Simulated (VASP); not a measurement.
# Pr in VASP: single point with PBE

Aim: the single point of Pr with PBE.

Everything below comes from runs of VASP 6.6.1. Logs are shortened: lines on timing, memory, paths and dates and some standing lists are left out, and cuts for length are marked.

## (1) The cell of the first run

The cell holds a cluster in a box, 1 atom: a = 9.500 Å, b = 9.500 Å, c = 9.500 Å, α = 90.00°, β = 90.00°, γ = 90.00°.

## (2) Single point, PBE

File INCAR:

```
SYSTEM = Pr
PREC = Accurate
ENCUT = 520
EDIFF = 1E-6
ISMEAR = -1
SIGMA = 0.1
LREAL = .FALSE.
LASPH = .TRUE.
NELM = 200
ALGO = Normal
ISIF = 2
LWAVE = .FALSE.
LCHARG = .FALSE.
GGA = PE
NBANDS = 12
GGA_COMPAT = .FALSE.
LMAXMIX = 6
```

File KPOINTS:

```
Automatic mesh
0
G
  1 1 1
  0 0 0
```

File POSCAR:

```
Pr
1.0
    9.5000000000      0.0000000000      0.0000000000
    0.0000000000      9.5000000000      0.0000000000
    0.0000000000      0.0000000000      9.5000000000
Pr
1
Direct
    0.5100000000      0.5200000000      0.4900000000
```

Potentials or basis: VASP PAW PBE potentials, release 64 (Pr).

The run is started by

```sh
$ cat potpaw_PBE.64/Pr/POTCAR > POTCAR
$ mpirun -np 1 vasp_gam > vasp.out
```

OUTCAR:

```text
SYSTEM = Pr
   PREC = Accurate
   ENCUT = 520
   EDIFF = 1E-6
   ISMEAR = -1
   LREAL = .FALSE.
   LASPH = .TRUE.
   NELM = 200
   ISIF = 2
   GGA = PE

 ion  position               nearest neighbor table
   1  0.510  0.520  0.490-

  LATTYP: Found a simple cubic cell.
 ALAT       =     9.5000000000

  Lattice vectors:

 A1 = (   9.5000000000,   0.0000000000,   0.0000000000)
 A2 = (   0.0000000000,   9.5000000000,   0.0000000000)
 A3 = (   0.0000000000,   0.0000000000,   9.5000000000)

Analysis of symmetry for initial positions (statically):
=====================================================================
 Subroutine PRICEL returns:
 Original cell was already a primitive cell.

 Routine SETGRP: Setting up the symmetry group for a
 simple cubic supercell.

 Subroutine GETGRP returns: Found 48 space group operations
 (whereof  2 operations were pure point group operations)
 out of a pool of 48 trial point group operations.

The static configuration has the point symmetry C_1h.
 The point group associated with its full space group is O_h .

Analysis of symmetry for dynamics (positions and initial velocities):
=====================================================================
 Subroutine PRICEL returns:
 Original cell was already a primitive cell.

 Routine SETGRP: Setting up the symmetry group for a
 simple cubic supercell.

 Subroutine GETGRP returns: Found 48 space group operations
 (whereof  2 operations were pure point group operations)
 out of a pool of 48 trial point group operations.

The dynamic configuration has the point symmetry C_1h.
 The point group associated with its full space group is O_h .

 Subroutine INISYM returns: Found 48 space group operations
 (whereof  2 operations are pure point group operations),
 and found     1 'primitive' translations

----------------------------------------------------------------------------------------

                                     Primitive cell

  volume of cell :     857.3750

  direct lattice vectors                    reciprocal lattice vectors
     9.500000000  0.000000000  0.000000000     0.105263158  0.000000000  0.000000000
     0.000000000  9.500000000  0.000000000     0.000000000  0.105263158  0.000000000
     0.000000000  0.000000000  9.500000000     0.000000000  0.000000000  0.105263158

  length of vectors
     9.500000000  9.500000000  9.500000000     0.105263158  0.105263158  0.105263158

  position of ions in fractional coordinates (direct lattice)
     0.510000000  0.520000000  0.490000000

  ion indices of the primitive-cell ions
   primitive index   ion index
                 1           1

----------------------------------------------------------------------------------------

 KPOINTS: Automatic mesh

Automatic generation of k-mesh.
 Grid dimensions read from file:
 generate k-points for:    1    1    1

 Generating k-lattice:

  Cartesian coordinates                     Fractional coordinates (reciprocal lattice)
     0.105263158  0.000000000  0.000000000     1.000000000  0.000000000  0.000000000
     0.000000000  0.105263158  0.000000000     0.000000000  1.000000000  0.000000000
     0.000000000  0.000000000  0.105263158     0.000000000  0.000000000  1.000000000

  Length of vectors
     0.105263158  0.105263158  0.105263158

  Shift w.r.t. Gamma in fractional coordinates (k-lattice)
     0.000000000  0.000000000  0.000000000

 Subroutine IBZKPT returns following result:
 ===========================================

 Found      1 irreducible k-points:

 Following reciprocal coordinates:
            Coordinates               Weight
  0.000000  0.000000  0.000000      1.000000
   k-points           NKPTS =      1   k-points in BZ     NKDIM =      1   number of bands    NBANDS=     12
   number of dos      NEDOS =    301   number of ions     NIONS =      1
   total plane-waves  NPLWV = 373248
   dimension x,y,z NGX =    72 NGY =   72 NGZ =   72
   dimension x,y,z NGXF=   144 NGYF=  144 NGZF=  144
   ions per type =               1
   NGX,Y,Z   is equivalent  to a cutoff of  12.60, 12.60, 12.60 a.u.
   NGXF,Y,Z  is equivalent  to a cutoff of  25.20, 25.20, 25.20 a.u.
 SYSTEM =  Pr
   PREC   = accura    normal or accurate (medium, high low for compatibility)
   ISTART =      0    job   : 0-new  1-cont  2-samecut
   ICHARG =      2    charge: 1-file 2-atom 10-const
   ISPIN  =      1    spin polarized calculation?
   LNONCOLLINEAR =      F non collinear calculations
   LSORBIT =      F    spin-orbit coupling
   LASPH  =      T    aspherical Exc in radial PAW
   ENCUT  =  520.0 eV  38.22 Ry    6.18 a.u.  17.66 17.66 17.66*2*pi/ulx,y,z
   NELM   =    200;   NELMIN=  2; NELMDL= -5     # of ELM steps
   EDIFF  = 0.1E-05   stopping-criterion for ELM
   LREAL  =      F    real-space projection
   EDIFFG = 0.1E-04   stopping-criterion for IOM
   NSW    =      0    number of steps for IOM
   IBRION =     -1    ionic relax: 0-MD 1-quasi-New 2-CG
   NFREE  =      0    steps in history (QN), initial steepest desc. (CG)
   ISIF   =      2    stress and relaxation
   ISYM   =      2    0-nonsym 1-usesym 2-fastsym
   POTIM  = 0.5000    time-step for ionic-motion
   TEBEG  =    0.0;   TEEND  =   0.0 temperature during run
   PSTRESS=    0.0 pullay stress
   NELECT =      13.0000    total number of electrons
   NUPDOWN=      -1.0000    fix difference up-down
   EMIN   =  10.00;   EMAX   =-10.00  energy-range for DOS
   EFERMI =   0.00;   METHOD = LEGACY
   ISMEAR =    -1;   SIGMA  =   0.10  broadening in eV -4-tet -1-fermi 0-gaus
   EFERMI_NEDOS =   21; number of points for ismear=-14 and -15
   IALGO  =     38    algorithm
   IMIX   =      4    mixing-type and parameters
     AMIX     =   0.40;   BMIX     =  1.00
     AMIX_MAG =   1.60;   BMIX_MAG =  1.00
  volume/ion in A,a.u.               =     857.38      5785.85
  Fermi-wavevector in a.u.,A,eV,Ry     =   0.405196  0.765710  2.233862  0.164184
  Thomas-Fermi vector in A             =   1.357334
   LORBIT       =      0    0 simple, 1 ext, 2 COOP (PROOUT), +10 PAW based schemes
   GGA     = PE    functional components
   LHFCALC =     F    Hartree Fock is set to
   AEXX    =    0.0000 exact exchange contribution
   IVDW    =     0    specifies the selected vdW correction
   LEPSILON=     F    determine dielectric tensor
   LRPA    =     F    only Hartree local field effects (RPA)
 non-spin polarized calculation
  energy-cutoff  :      520.00
  volume of cell :      857.38
 maximum number of plane-waves:     11516
 NGX is ok and might be reduce to    70
   NGX = 35   NGY = 35   NGZ = 35

 number of electron      13.0000002 magnetization

 Free energy of the ion-electron system (eV)
  ---------------------------------------------------
  ext. energy  EPLUGINS =         0.00000000
  ---------------------------------------------------
  free energy    TOTEN  =        -1.00318842 eV

  energy without entropy =       -0.31185488  energy(sigma->0) =       -0.65752165

 E-fermi :  -2.0922     XC(G=0):  -1.8431

 val. band max:       -3.1493777752   @ k =   0.0000   0.0000   0.0000
 cond. band min:      -2.0178617991   @ k =   0.0000   0.0000   0.0000
 fundamental gap:      1.1315159762
 Fermi energy:        -2.0922218662

 k-point     1 :       0.0000    0.0000    0.0000
  band No.  band energies     occupation
      1     -39.4107      2.00000
      2     -21.7109      2.00000
      3     -21.7109      2.00000
      4     -21.7109      2.00000
      5      -3.1494      1.99995
      6      -2.0179      0.64443
      7      -2.0178      0.64438
      8      -2.0178      0.64436
      9      -1.9061      0.26905
     10      -1.9060      0.26894
     11      -1.9060      0.26887
     12      -1.9021      0.26001

------------------------ aborting loop because EDIFF is reached ----------------------------------------

  FORCE on cell =-STRESS in cart. coord.  units (eV):
  Direction    XX          YY          ZZ          XY          YZ          ZX
  --------------------------------------------------------------------------------------
  -------------------------------------------------------------------------------------
  Total       -0.3482506     -0.3482506     -0.3482506      0.0000000      0.0000000     -0.0000000
  in kB       -0.6507762     -0.6507762     -0.6507762      0.0000000      0.0000000     -0.0000000
  external PRESSURE =      -0.6507762 kB  Pullay stress =       0.0000000 kB

 VOLUME and BASIS-vectors are now :
 -----------------------------------------------------------------------------
  energy-cutoff  :      520.00
  volume of cell :      857.38
      direct lattice vectors                 reciprocal lattice vectors
     9.500000000  0.000000000  0.000000000     0.105263158  0.000000000  0.000000000
     0.000000000  9.500000000  0.000000000     0.000000000  0.105263158  0.000000000
     0.000000000  0.000000000  9.500000000     0.000000000  0.000000000  0.105263158

 POSITION                                       TOTAL-FORCE (eV/Angst)
 -----------------------------------------------------------------------------------
      4.84500      4.94000      4.65500         0.000000     -0.000000     -0.000000
 -----------------------------------------------------------------------------------
    total drift:                                0.000010     -0.000021     -0.000010

  FREE ENERGIE OF THE ION-ELECTRON SYSTEM (eV)
  ---------------------------------------------------
  free  energy   TOTEN  =        -1.0031884191 eV

  energy  without entropy=       -0.3118548758  energy(sigma->0) =       -0.65752165
```

It took 7.5 min on 1 thread of Intel Xeon Platinum 8259CL at 2.50GHz (Skylake/Cascade Lake), shared host; peak memory 0.71 GiB.

What came out:

```
Free energy                     : -1.0032 eV
Gap between the frontier levels : zero (an odd number of electrons rules out a gap without spin polarisation)
```

Caveat: spin-orbit coupling is left out, which moves the levels of the heavy elements; semilocal functionals describe open f shells poorly, which spoils levels, moments and volumes. Spin polarisation is off, so any magnetic state and its effect on volume and gap are missing.

A closer look at the VASP input:

The output of the VASP run above holds a warning:

```
Your highest band is occupied at some k-points! Unless you are
performing a calculation for an insulator or semiconductor, without
unoccupied bands, you have included TOO FEW BANDS!! Please increase
the parameter NBANDS in file INCAR to ensure that the highest band
is unoccupied at all k-points. It is always recommended to include
a few unoccupied bands to accelerate the convergence of
molecular-dynamics runs (even for insulators or semiconductors),
since the presence of unoccupied bands improves wavefunction
prediction and helps to suppress 'band-crossings'.
```

With 12 bands the highest one wasn't always empty. A run without an empty band can't tell whether further states should be occupied, and if they should, its results are off.

The run was repeated with this line in the INCAR, all else as before:

```
NBANDS = 18
```

The warning no longer appears.

|  | first run | second run |
| --- | --- | --- |
| energy per atom, σ → 0 (eV) | -0.6575 | -0.6619 |
| pressure (GPa) | -0.07 | -0.06 |

With the change the energy per atom falls by 0.0044 eV. As far as this setting goes, the second run's values are the better ones. The other settings and the input cell are as before, and weren't tested.

Both runs used VASP 6.6.1, the later one in a build with local bug fixes that don't change this comparison. The second took 120 s on one core of an Intel Xeon Platinum 8375C, on a shared host.
